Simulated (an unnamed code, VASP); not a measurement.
## Cross-check of InTe between VASP and the unnamed code

Wanted: the spread between two codes on one cell, functional and k mesh. The cell is taken from a series of runs on this material, whose earlier steps may have relaxed, scaled, displaced or heated it; both programs get it as it stands.

Program: the unnamed code. Level of theory: plane waves, with VASP 6.6.1 beside it; PBE. Results are calculated unless marked as measured.

## Step 1: The structure

The cell holds 4 atoms: 2 In and 2 Te. Its edges and angles: a = 4.383 Å, b = 4.350 Å, c = 34.500 Å, α = 90.0°, β = 90.0°, γ = 120.2°. Vacuum lies along c.

Structure file:

```cif
data_structure
_symmetry_space_group_name_H-M 'P 1'
_symmetry_Int_Tables_number 1
_cell_length_a 4.3832
_cell_length_b 4.3504
_cell_length_c 34.5000
_cell_angle_alpha 90.000
_cell_angle_beta 90.000
_cell_angle_gamma 120.250
_cell_volume 568.30
loop_
_atom_site_label
_atom_site_type_symbol
_atom_site_fract_x
_atom_site_fract_y
_atom_site_fract_z
_atom_site_occupancy
In1 In 0.33273 0.66547 0.35972 1
In2 In 0.33273 0.66547 0.27796 1
Te3 Te 0.66727 0.33453 0.40015 1
Te4 Te 0.66727 0.33453 0.23753 1
```

## Step 2: unnamed code: zone-centre phonons, PBE

The unnamed code runs on its PAW soft_1 files.

Second derivatives magnify differences that forces hide, and they need a tight electronic threshold.

The input, input.yaml:

```yaml
crystal:
  lattice:
    - [4.383239342, 0.0, 0.0]
    - [-2.191619671, 3.7580366549, 0.0]
    - [0.0, 0.0, 34.500008]
  atoms:
    - { symbol: In, position: [0.3327327633, 0.6654655266, 0.3597227783] }
    - { symbol: In, position: [0.3327327633, 0.6654655266, 0.2779582332] }
    - { symbol: Te, position: [0.6672672367, 0.3345344734, 0.4001536112] }
    - { symbol: Te, position: [0.6672672367, 0.3345344734, 0.2375274003] }
  periodic: [true, true, false]
kpoints:
  mp_grid: { grid: [9, 9, 1] }
hamiltonian:
  xc: pbe
  pseudopotentials: { kind: paw, paw: { folder: soft_1 } }
scf:
  occupations: { method: fixed }
output:
  eigenvalues: true
phonons:
  method: dfpt
```

The run is started by

```
> dft run input.yaml --threads 4 --pin off --max-ram 16384MiB --backend cpu --events-out ev --progress --plain --runs-dir out
```

Numbers of over 12 decimals in the logs are rounded to 6 here.

Output:

```text
Warning: crystal.symmetry: narrowed to the stabiliser of the run's FFT grids — unitary ops 4 → 2. A phonons.method: dfpt run fills in the rows of the dynamical matrix that it does not solve by its symmetry operations, which is exact only for operations that map its FFT grids onto themselves: filled in by any other, the frequencies could depend on the order in which like atoms are typed, or, by more than the grids' own error, on where the crystal sits among the grids' points. Excluded: 2 operations. The run can therefore solve more perturbations, solve them on more k-points, or both, and cost more. [rest of the remark cut]
Engine: dft, x86_64-unknown-linux-gnu
Pseudopotentials: kind: paw
Pseudopotential: In, paw, valence charge 13, recommended cutoff 420 eV (normal), soft_1/In.paw
Pseudopotential: Te, paw, valence charge 16, recommended cutoff 420 eV (normal), soft_1/Te.paw
Functional definition: PBE
  parameter kappa = 0.804
  parameter beta = 0.066725
  exchange = pbe_x(kappa = kappa, mu = beta*pi^2/3)
  correlation = pbe_c(beta = beta)
Crystal: 4 atoms, lattice volume = 568.297 Å³
Basis set: ecut = 420 eV, 11189 PW (Γ), exchange–correlation on 60×60×480 points (8 copies of the dense FFT grid, shifted against one another)
Bands: 35, of which v1, the nominal top of the filled ones, is band 29 counted from 1 (28 counted from 0)
Symmetry: 4 space group operations
k-points: 25 of 81 (irreducible under 2 space group operations, time reversal used)
Non-local potential: In, projectors of the file, l = 0: 2, l = 1: 2, l = 2: 2, l = 3: 1
Non-local potential: Te, projectors of the file, l = 0: 2, l = 1: 2, l = 2: 2, l = 3: 1
PAW form: soft (Blöchl's): semilocal exchange-correlation on the pseudo side does not see the compensation charge
PAW one-centre angular grid: In, 590 points (default); XC on 64 Gauss nodes
PAW one-centre angular grid: Te, 590 points (default); XC on 64 Gauss nodes
Initial density: superposition of atomic densities (neutral atoms: chi_scale 0, normalization atom)
Initial wavefunctions: pseudopotential atomic-orbital guess
Functional: x = pbe(κ = 0.804, μ = 0.219515), c = pbe(β = 0.066725)
iter 1 solved again at ethr=1.59e-3 eV; its pass at ethr=3.10e-3 eV (dr2=9.24e-1 eV) is discarded
SCF iter   1: F=—  HF=-25157.467976 eV  |F-HF|=—  |Δ(HF+E_count)|=         —  Δρ=1.03e-2  dr2=9.24e-1  ethr=1.59e-3  ⟨swp⟩=1.4  Hψ=4741  notcnv=0  defer=96
preconditioner: auto → Resta (q_TF=auto, 1.865 Å⁻¹)  ε∞=1.6  [insulator: Δε(μ)=1.458 eV  Ē_g=12.851 eV  n_scr=74 (ndim 8)  ℏωp=9.6 eV  f_vac=0.718  ε∞_Penn≈1.6  vacuum switching on, ρ_ref=1.2e-2 e/Å³]
SCF iter   2: F=—  HF=-25157.322218 eV  |F-HF|=—  |Δ(HF+E_count)|=   1.46e-1  Δρ=5.69e-3  dr2=3.00e-1  ethr=1.59e-3  ⟨swp⟩=4.1  Hψ=1552  notcnv=0  defer=100
SCF iter   3: F=—  HF=-25157.326275 eV  |F-HF|=—  |Δ(HF+E_count)|=   4.06e-3  Δρ=3.11e-3  dr2=2.21e-1  ethr=5.17e-4  ⟨swp⟩=4.1  Hψ=1823  notcnv=0  defer=100
SCF iter   4: F=—  HF=-25157.294089 eV  |F-HF|=—  |Δ(HF+E_count)|=   3.22e-2  Δρ=9.29e-4  dr2=4.02e-3  ethr=3.81e-4  ⟨swp⟩=3.0  Hψ=1097  notcnv=0  defer=100
SCF iter   5: F=—  HF=-25157.296439 eV  |F-HF|=—  |Δ(HF+E_count)|=   2.35e-3  Δρ=3.41e-4  dr2=7.99e-4  ethr=6.93e-6  ⟨swp⟩=3.3  Hψ=2009  notcnv=0  defer=100
SCF iter   6: F=—  HF=-25157.296379 eV  |F-HF|=—  |Δ(HF+E_count)|=   6.01e-5  Δρ=1.52e-4  dr2=8.71e-5  ethr=1.38e-6  ⟨swp⟩=2.1  Hψ=1409  notcnv=0  defer=100
SCF iter   7: F=—  HF=-25157.296438 eV  |F-HF|=—  |Δ(HF+E_count)|=   5.83e-5  Δρ=3.90e-5  dr2=1.48e-5  ethr=1.50e-7  ⟨swp⟩=3.5  Hψ=1901  notcnv=0  defer=100
SCF iter   8: F=—  HF=-25157.296434 eV  |F-HF|=—  |Δ(HF+E_count)|=   3.23e-6  Δρ=1.41e-5  dr2=1.85e-6  ethr=2.55e-8  ⟨swp⟩=2.6  Hψ=1716  notcnv=0  defer=98
SCF iter   9: F=—  HF=-25157.296534 eV  |F-HF|=—  |Δ(HF+E_count)|=   9.97e-5  Δρ=2.92e-6  dr2=4.94e-8  ethr=3.18e-9  ⟨swp⟩=2.9  Hψ=1649  notcnv=0  defer=98
SCF iter  10: F=—  HF=-25157.296534 eV  |F-HF|=—  |Δ(HF+E_count)|=  6.08e-10  Δρ=1.02e-6  dr2=6.75e-9  ethr=8.52e-11  ⟨swp⟩=3.0  Hψ=1808  notcnv=0  defer=98
SCF iter  11: F=-25157.296534 eV  HF=-25157.296534 eV  |F-HF|=5.09e-11  |Δ(HF+E_count)|=  7.09e-10  Δρ=7.89e-8  dr2=2.99e-11  ethr=1.00e-12  ⟨swp⟩=28.2  Hψ=9998  notcnv=0
SCF 1 converged in 11 iterations: F = -25157.296534 eV  dr2 = 2.99e-11
  greatest PAW one-centre occupation: 0.998 electrons in one spin orbital (limit 2), on the Te atom at site 3 (counted from 0), in its partial waves of l = 2
DFPT response loops at Γ: preconditioner auto → none (the input reference at scf.mixing.eps_inf says where Resta's filter doesn't serve); β = 0.50; Broyden in place of MSR1
SCF converged after 11 iterations
Free energy (F): -25157.296534 eV
Harris-Foulkes:  -25157.296534 eV  (|F-HF|=5.09e-11)
Internal energy: -25157.296534 eV  (E = F + TS)
E sigma→0 (E₀):  -25157.296534 eV
Fermi energy:    -5.429753 eV
--- Per-component energies (eV) ---
  E_band       = -1385.327501
  E_kinetic    = 778.491244
  E_local      = -115895.279477  (includes V_loc(G=0)·N_el)
  E_nonlocal   = 786.198696
  E_hartree    = 57336.574751
  E_xc         = -528.802970
  E_vxc        = -379.775548  (∫ρ·V_xc dr)
  E_paw        = -17761.943785  (= ΣΔE_a)
  E_vpaw       = -1348.112604  (= ΣTr[D̂ρ^β])
  E_aug_tail   = 0.000495  (compensation charges beyond the density's cutoff)
  E_ewald      = 50127.464511
  E_smearing   = -0.000000  (= −TS)
  E_closure    = 0.000000  (closes the sum)
  Σ components = -25157.296534   (vs F -25157.296534, Δ=0.00e0)
--- Band table (eV; the first three rows and the last of 25) ---
  k-point 0: bands = [... 25 lower, -5.7638, -5.7139, -5.6582, -5.4826, -3.9986, -3.1204, -1.6284 (-1.6284°), -1.5832 (-1.5832°), ... 2 higher]
  k-point 1: bands = [... 25 lower, -6.3039, -5.9862, -5.8578, -5.4298, -3.4621, -2.6512, -1.8671 (-1.8671°), -1.4633 (-1.4633°), ... 2 higher]
  k-point 2: bands = [... 25 lower, -6.9470, -6.3411, -6.1763, -5.5330, -3.2017, -3.0011, -1.3413 (-1.3413°), -1.2005 (-1.2005°), ... 2 higher]
  k-point 24: bands = [... 25 lower, -7.5573, -7.2718, -6.7909, -6.0098, -3.0168, -2.6113, -1.8679, -0.7572, ... 2 higher]
  ° read free of the cell's end (the report's vacuum.weakly_bound_levels)
--- Phonons (Γ-DFPT): 12 representative perturbations + reference, on 25 of 81 k-points (Σ response iterations 48) ---
  ASR residual: 1.562e-4 → 0.000e0 eV/Å²; symmetrization residual: 5.324e-5 eV/Å²
  The last average, over the group as it would stand without the narrowing to the FFT grids, took up to 1.608e-5 eV/Å² of the zone centre's force constants
  ASR residual per site (eV/Å²): 7.93e-5 8.51e-5 1.41e-4 1.56e-4
  Γ frequencies (cm⁻¹): 0.00 0.00 0.00 31.14 31.37 79.97 131.14 131.62 135.59 135.90 154.37 195.42
  non-analytic LO–TO correction: not included (Born effective charges unavailable; polar crystals: no LO–TO splitting at Γ)
```

Wall time 2.2 min (4 threads of Intel Xeon Platinum 8488C (Sapphire Rapids), shared host); peak memory 2.2 GiB.

Reading the cycles: dr2 is the Hartree energy of the density residual (eV), the measure of convergence; HF is the Harris–Foulkes estimate of the energy, which meets the free energy F at convergence.

## Step 3: VASP: zone-centre phonons, PBE

The same cell, functional and mesh now go to VASP, with its own data sets.

Lines of VASP's logs that name or quote its potential files are left out.

The input, INCAR:

```
SYSTEM = InTe
PREC = Accurate
ENCUT = 500
EDIFF = 1E-08
NELM = 120
ISMEAR = 0
SIGMA = 0.01
LREAL = .FALSE.
ALGO = Normal
GGA = PE
NBANDS = 25
LORBIT = 11
LWAVE = .FALSE.
LCHARG = .FALSE.
ISIF = 2
LDIPOL = .TRUE.
IDIPOL = 3
DIPOL = 0.5 0.5 0.319
LVHAR = .TRUE.
IBRION = 8
LASPH = .TRUE.
GGA_COMPAT = .FALSE.
EFERMI = MIDGAP
NELMDL = -8
KPAR = 2
```

The input, POSCAR:

```
InTe
1.0
    4.3832393420      0.0000000000      0.0000000000
   -2.1916196710      3.7580366549      0.0000000000
    0.0000000000      0.0000000000     34.5000080000
In Te
2 2
Direct
    0.3327327633      0.6654655266      0.3597227783
    0.3327327633      0.6654655266      0.2779582332
    0.6672672367      0.3345344734      0.4001536112
    0.6672672367      0.3345344734      0.2375274003
```

The input, KPOINTS:

```
Automatic mesh
0
Gamma
9 9 1
0 0 0
```

The projector-augmented-wave data sets are In_d and Te (PBE family, release 64).

The run is started by

```
> mpirun -np 2 vasp_std
```

Output:

```text
[banner, memory and clock lines left out]
running    2 mpi-ranks, on    1 nodes
 distrk:  each k-point on    1 cores,    2 groups
 distr:  one band on    1 cores,    1 groups

 POSCAR found type information on POSCAR InTe
 POSCAR found :  2 types and       4 ions
 LDA part: xc-table for (Slater+PW92), standard interpolation
 POSCAR, INCAR and KPOINTS ok, starting setup
 FFT: planning ... GRIDC
 FFT: planning ... GRID_SOFT
 FFT: planning ... GRID
 WAVECAR not read
 entering main loop
       N       E                     dE             d eps       ncg     rms          rms(c)
DAV:   1     0.273874134648E+03    0.27387E+03   -0.13827E+04  1442   0.108E+03
DAV:   2     0.124081988379E+02   -0.26147E+03   -0.25802E+03  1502   0.272E+02
DAV:   3    -0.120258326161E+02   -0.24434E+02   -0.24343E+02  1639   0.109E+02
DAV:   4    -0.129369564236E+02   -0.91112E+00   -0.91066E+00  1675   0.249E+01
DAV:   5    -0.129584733497E+02   -0.21517E-01   -0.21516E-01  1947   0.361E+00
DAV:   6    -0.129592255290E+02   -0.75218E-03   -0.75218E-03  1915   0.539E-01
DAV:   7    -0.129592505194E+02   -0.24990E-04   -0.24990E-04  1988   0.946E-02
DAV:   8    -0.129592516899E+02   -0.11705E-05   -0.11703E-05  1908   0.179E-02    0.712E+00
DAV:   9    -0.127778922745E+02    0.18136E+00   -0.39897E-01  1621   0.768E+00    0.461E+00
DAV:  10    -0.127663600225E+02    0.11532E-01   -0.30320E-01  1823   0.394E+00    0.103E+00
DAV:  11    -0.127607621638E+02    0.55979E-02   -0.27425E-02  1669   0.182E+00    0.725E-01
DAV:  12    -0.127610002278E+02   -0.23806E-03   -0.38881E-03  1664   0.375E-01    0.254E-01
DAV:  13    -0.127612461722E+02   -0.24594E-03   -0.47349E-04  1626   0.138E-01    0.558E-02
DAV:  14    -0.127613494499E+02   -0.10328E-03   -0.15201E-04  1449   0.623E-02    0.329E-02
[...]
DAV:  23    -0.127616274977E+02   -0.25267E-05   -0.35488E-08  1235   0.596E-04    0.484E-04
DAV:  24    -0.127616281730E+02   -0.67533E-06   -0.21850E-08  1143   0.482E-04    0.210E-04
DAV:  25    -0.127616288322E+02   -0.65915E-06   -0.45494E-09  1045   0.236E-04    0.558E-05
DAV:  26    -0.127616293262E+02   -0.49405E-06   -0.45770E-09  1021   0.179E-04    0.181E-04
DAV:  27    -0.127616295109E+02   -0.18465E-06    0.57122E-10  1051   0.142E-04    0.626E-05
DAV:  28    -0.127616295434E+02   -0.32561E-07    0.25967E-09  1082   0.602E-05    0.680E-05
DAV:  29    -0.127616295574E+02   -0.13940E-07    0.27503E-09   850   0.370E-05    0.170E-05
DAV:  30    -0.127616295669E+02   -0.94738E-08    0.27479E-09   912   0.303E-05
   1 F= -.12761630E+02 E0= -.12761630E+02  d E =0.000000E+00
 Linear response reoptimize wavefunctions to high precision
DAV:   1    -0.127616295695E+02   -0.26225E-08    0.27716E-09   977   0.205E-05
DAV:   2    -0.127616295694E+02    0.60027E-10    0.27694E-09   785   0.113E-05
DAV:   3    -0.127616295694E+02    0.40018E-10    0.27879E-09   712   0.768E-06
 Linear response DOF=           6
 Linear response progress:
  Degree of freedom:   1/  6
       N       E                     dE             d eps       ncg     rms          rms(c)
RMM:   1    -0.232097080829E+00   -0.23210E+00   -0.12991E-01  2961   0.412E+00
RMM:   2    -0.234512394891E+00   -0.24153E-02   -0.15076E-02  3407   0.883E-01    0.937E-02
RMM:   3    -0.234544318803E+00   -0.31924E-04   -0.17907E-03  3708   0.285E-01    0.426E-02
RMM:   4    -0.234410959643E+00    0.13336E-03   -0.16962E-04  3838   0.986E-02    0.271E-02
RMM:   5    -0.234382248888E+00    0.28711E-04   -0.27648E-05  3810   0.366E-02    0.530E-03
RMM:   6    -0.234368514406E+00    0.13734E-04   -0.40776E-06  4009   0.141E-02    0.173E-03
RMM:   7    -0.234366527883E+00    0.19865E-05   -0.68692E-07  3980   0.504E-03    0.832E-04
RMM:   8    -0.234364030297E+00    0.24976E-05   -0.22207E-08  3901   0.234E-03    0.208E-04
RMM:   9    -0.234363867156E+00    0.16314E-06   -0.28137E-09  4337   0.101E-03    0.186E-04
RMM:  10    -0.234363772487E+00    0.94670E-07    0.49289E-07  4179   0.507E-04    0.128E-04
RMM:  11    -0.234363869048E+00   -0.96561E-07    0.25112E-07  4110   0.274E-04    0.622E-05
RMM:  12    -0.234363966481E+00   -0.97433E-07    0.15035E-07  4092   0.163E-04    0.405E-05
RMM:  13    -0.234363951707E+00    0.14774E-07    0.88921E-08  4045   0.102E-04    0.599E-06
[...]
RMM:   8    -0.234261931658E+00    0.32634E-05   -0.11722E-06  2310   0.235E-03    0.396E-04
RMM:   9    -0.234262486253E+00   -0.55459E-06   -0.67554E-07  2508   0.105E-03    0.257E-04
RMM:  10    -0.234262435235E+00    0.51018E-07   -0.19827E-07  2717   0.532E-04    0.300E-04
RMM:  11    -0.234262445165E+00   -0.99303E-08   -0.15321E-07  2425   0.273E-04    0.378E-04
RMM:  12    -0.234262565287E+00   -0.12012E-06   -0.23443E-08  2092   0.191E-04    0.156E-04
RMM:  13    -0.234262598645E+00   -0.33358E-07   -0.79389E-08  2333   0.128E-04    0.121E-04
RMM:  14    -0.234262519079E+00    0.79566E-07   -0.36909E-08  2516   0.733E-05    0.123E-04
RMM:  15    -0.234262413556E+00    0.10552E-06   -0.38965E-09  2420   0.510E-05    0.117E-04
RMM:  16    -0.234262340814E+00    0.72742E-07   -0.14396E-08  2438   0.372E-05    0.735E-05
RMM:  17    -0.234262308452E+00    0.32362E-07   -0.99925E-09  2502   0.284E-05    0.436E-05
RMM:  18    -0.234262305992E+00    0.24597E-08   -0.63318E-09  2360   0.215E-05    0.335E-05
 first order change of Fermi-energy  -0.13623E-01
[...]
RMM:  13    -0.245097140756E+00   -0.83710E-05   -0.17969E-06  2319   0.340E-03    0.336E-03
RMM:  14    -0.245096417695E+00    0.72306E-06   -0.59401E-08  2325   0.146E-03    0.208E-03
[...]
RMM:  20    -0.245103318161E+00    0.22358E-06    0.48600E-08  2402   0.197E-04    0.580E-05
RMM:  21    -0.245103300067E+00    0.18094E-07    0.19758E-08  2421   0.766E-05    0.453E-05
RMM:  22    -0.245103277511E+00    0.22556E-07    0.36722E-10  2349   0.822E-05    0.718E-05
RMM:  23    -0.245103104007E+00    0.17350E-06    0.15042E-08  2408   0.544E-05    0.247E-05
RMM:  24    -0.245102974706E+00    0.12930E-06    0.15446E-08  2424   0.430E-05    0.151E-05
RMM:  25    -0.245102949423E+00    0.25283E-07    0.53448E-09  2409   0.252E-05    0.346E-06
RMM:  26    -0.245102932594E+00    0.16829E-07    0.48045E-09  2393   0.199E-05    0.389E-06
RMM:  27    -0.245102930487E+00    0.21073E-08    0.78708E-09  2254   0.161E-05    0.345E-06
 first order change of Fermi-energy   0.40201E+00
 force on displaced ion       1 direction 3 :  -0.000  -0.055  -5.840
 Linear response progress:
  Degree of freedom:   4/  6
       N       E                     dE             d eps       ncg     rms          rms(c)
RMM:   1    -0.471946854379E-01   -0.47195E-01    0.57273E-02  3948   0.102E+00
RMM:   2    -0.454031151903E-01    0.17916E-02    0.68895E-04  3387   0.406E-01    0.949E-02
RMM:   3    -0.460132657311E-01   -0.61015E-03   -0.12582E-03  3905   0.150E-01    0.428E-02
RMM:   4    -0.461188173967E-01   -0.10555E-03   -0.10468E-04  3826   0.561E-02    0.270E-02
RMM:   5    -0.461791958447E-01   -0.60378E-04   -0.12748E-05  3803   0.220E-02    0.706E-03
RMM:   6    -0.461813111647E-01   -0.21153E-05   -0.19184E-06  3798   0.745E-03    0.332E-03
RMM:   7    -0.461775116896E-01    0.37995E-05   -0.33016E-07  3653   0.333E-03    0.617E-04
RMM:   8    -0.461790494896E-01   -0.15378E-05   -0.37378E-08  3933   0.109E-03    0.588E-04
RMM:   9    -0.461790612374E-01   -0.11748E-07    0.17368E-07  4326   0.361E-04    0.670E-04
RMM:  10    -0.461793861733E-01   -0.32494E-06   -0.44286E-08  3791   0.180E-04    0.710E-04
RMM:  11    -0.461792458997E-01    0.14027E-06    0.96285E-08  3308   0.147E-04    0.815E-04
RMM:  12    -0.461792531689E-01   -0.72692E-08   -0.51148E-08  3976   0.646E-05    0.966E-04
 first order change of Fermi-energy  -0.12246E-03
 force on displaced ion       3 direction 1 :  -4.180  -0.003   0.001
 Linear response progress:
  Degree of freedom:   5/  6
       N       E                     dE             d eps       ncg     rms          rms(c)
RMM:   1    -0.470622884501E-01   -0.47062E-01    0.56618E-02  2380   0.102E+00
RMM:   2    -0.452877260871E-01    0.17746E-02    0.66262E-04  2079   0.407E-01    0.946E-02
RMM:   3    -0.458932343460E-01   -0.60551E-03   -0.12575E-03  2372   0.149E-01    0.424E-02
[... 10 lines left out ...]
RMM:  14    -0.460582140723E-01   -0.48540E-08   -0.20357E-07  2351   0.534E-05    0.117E-05
RMM:  15    -0.460582533220E-01   -0.39250E-07   -0.10952E-07  2230   0.246E-05    0.255E-05
RMM:  16    -0.460582602092E-01   -0.68873E-08    0.11703E-08  2438   0.170E-05    0.314E-05
 first order change of Fermi-energy   0.13127E-01
 force on displaced ion       3 direction 2 :  -0.000  -4.163  -0.039
 Linear response progress:
  Degree of freedom:   6/  6
       N       E                     dE             d eps       ncg     rms          rms(c)
RMM:   1    -0.121209865760E+00   -0.12121E+00   -0.78639E-02  2677   0.485E+00
RMM:   2    -0.788180472726E-01    0.42392E-01   -0.16399E-01  2067   0.275E+00    0.249E-01
RMM:   3    -0.659600479411E-01    0.12858E-01   -0.84055E-03  2046   0.101E+00    0.798E-02
[... 6 lines left out ...]
RMM:  10    -0.659832127949E-01   -0.46304E-04   -0.68553E-06  2186   0.579E-03    0.103E-02
RMM:  11    -0.659772770453E-01    0.59357E-05   -0.39683E-06  2042   0.379E-03    0.161E-03
RMM:  12    -0.659777419035E-01   -0.46486E-06   -0.15952E-06  2319   0.154E-03    0.109E-03
RMM:  13    -0.659855179562E-01   -0.77761E-05   -0.40590E-07  2031   0.144E-03    0.171E-03
RMM:  14    -0.660081297403E-01   -0.22612E-04   -0.21638E-06  2231   0.242E-03    0.107E-03
[...]
RMM:  21    -0.660139556191E-01    0.40942E-06   -0.13734E-07  2442   0.326E-04    0.291E-04
RMM:  22    -0.660136030691E-01    0.35255E-06   -0.12145E-07  2158   0.110E-04    0.139E-04
RMM:  23    -0.660132199307E-01    0.38314E-06   -0.14039E-07  2349   0.103E-04    0.448E-05
RMM:  24    -0.660130478573E-01    0.17207E-06   -0.31290E-08  2358   0.554E-05    0.294E-05
RMM:  25    -0.660129227160E-01    0.12514E-06   -0.49509E-08  2388   0.309E-05    0.291E-05
RMM:  26    -0.660128211266E-01    0.10159E-06   -0.24146E-08  2188   0.384E-05    0.109E-05
RMM:  27    -0.660128032718E-01    0.17855E-07   -0.32755E-08  2422   0.214E-05    0.360E-06
RMM:  28    -0.660127973488E-01    0.59230E-08   -0.28791E-08  2252   0.139E-05    0.404E-06
 first order change of Fermi-energy  -0.24188E+00
 force on displaced ion       3 direction 3 :  -0.000  -0.049  -7.092
 Linear response finished
```

## Rerun: the dipole correction in a response run

The input of VASP's phonon run in step 3 combines linear response (IBRION = 8) with the dipole correction (LDIPOL). VASP doesn't warn of that, but in this version the combination can spoil the modes that move atoms along the normal. The modes show it: a free slab can be moved in any direction at no cost, so three of them must be zero, yet only two lie within 10 cm⁻¹ of zero.

The rerun leaves the dipole correction out. Changes to INCAR:

```diff
-LDIPOL = .TRUE.
-IDIPOL = 3
-DIPOL = 0.5 0.5 0.319
-LVHAR = .TRUE.
-KPAR = 2
+KPAR = 8
```

KPAR shares the k points among the ranks. The runs side by side:

| run | LDIPOL |
| --- | --- |
| first run | on |
| rerun | off |
| finite displacements | on |

The modes in cm⁻¹, with imaginary ones negative and each column sorted, so that a row need not be the same vibration throughout:

| no. | first run | rerun | finite displacements | unnamed code, unchanged |
| --- | --- | --- | --- | --- |
| 1 | -88.1 | -0.4 | -0.2 | 0.0 |
| 2 | -0.4 | -0.3 | -0.2 | 0.0 |
| 3 | -0.3 | -0.3 | -0.1 | 0.0 |
| 4 | 29.9 | 29.9 | 30.5 | 31.1 |
| 5 | 31.8 | 31.5 | 31.1 | 31.4 |
| 6 | 80.3 | 80.1 | 80.1 | 80.0 |
| 7 | 131.4 | 131.3 | 131.2 | 131.1 |
| 8 | 131.5 | 131.5 | 131.6 | 131.6 |
| 9 | 135.8 | 135.7 | 135.7 | 135.6 |
| 10 | 135.8 | 135.8 | 135.9 | 135.9 |
| 11 | 144.7 | 154.6 | 154.7 | 154.4 |
| 12 | 195.6 | 195.8 | 195.7 | 195.4 |

Finite displacements (IBRION = 6) are an independent check, and do work with the dipole correction. Row by row, the rerun and that check differ by at most 0.7 cm⁻¹. The first run was on 2 MPI ranks of Intel Xeon Platinum 8488C (Sapphire Rapids), shared host. The new runs used another build of VASP 6.6.1, on 8 MPI ranks of AMD EPYC (Zen 3) in a virtual machine, shared host.

Row by row, the first run and the rerun differ most at no. 1 (-88.1 against -0.4 cm⁻¹) and no. 11 (144.7 against 154.6 cm⁻¹). Row by row, the rerun and the unnamed code differ by at most 1.3 cm⁻¹. These values supersede the first ones. Other numbers and conclusions above still rest on the first settings, and may be off too.

(Continued in part 2 of 2.)

[Lines on the potential files, build, host, timing and source positions are cut from VASP's logs without a mark.]

[Logs are printed without paths, hosts, clocks, repeated set-up lines and the standing remarks that a program may print on its own settings, such as how far it seeks lower states.]

[Hosts, paths, dates, database ids (printed as entryN), source tags and the programs' standing remarks are cut or masked in the printed files.]

[VASP runs that did not converge can be left out without a line of their own.]
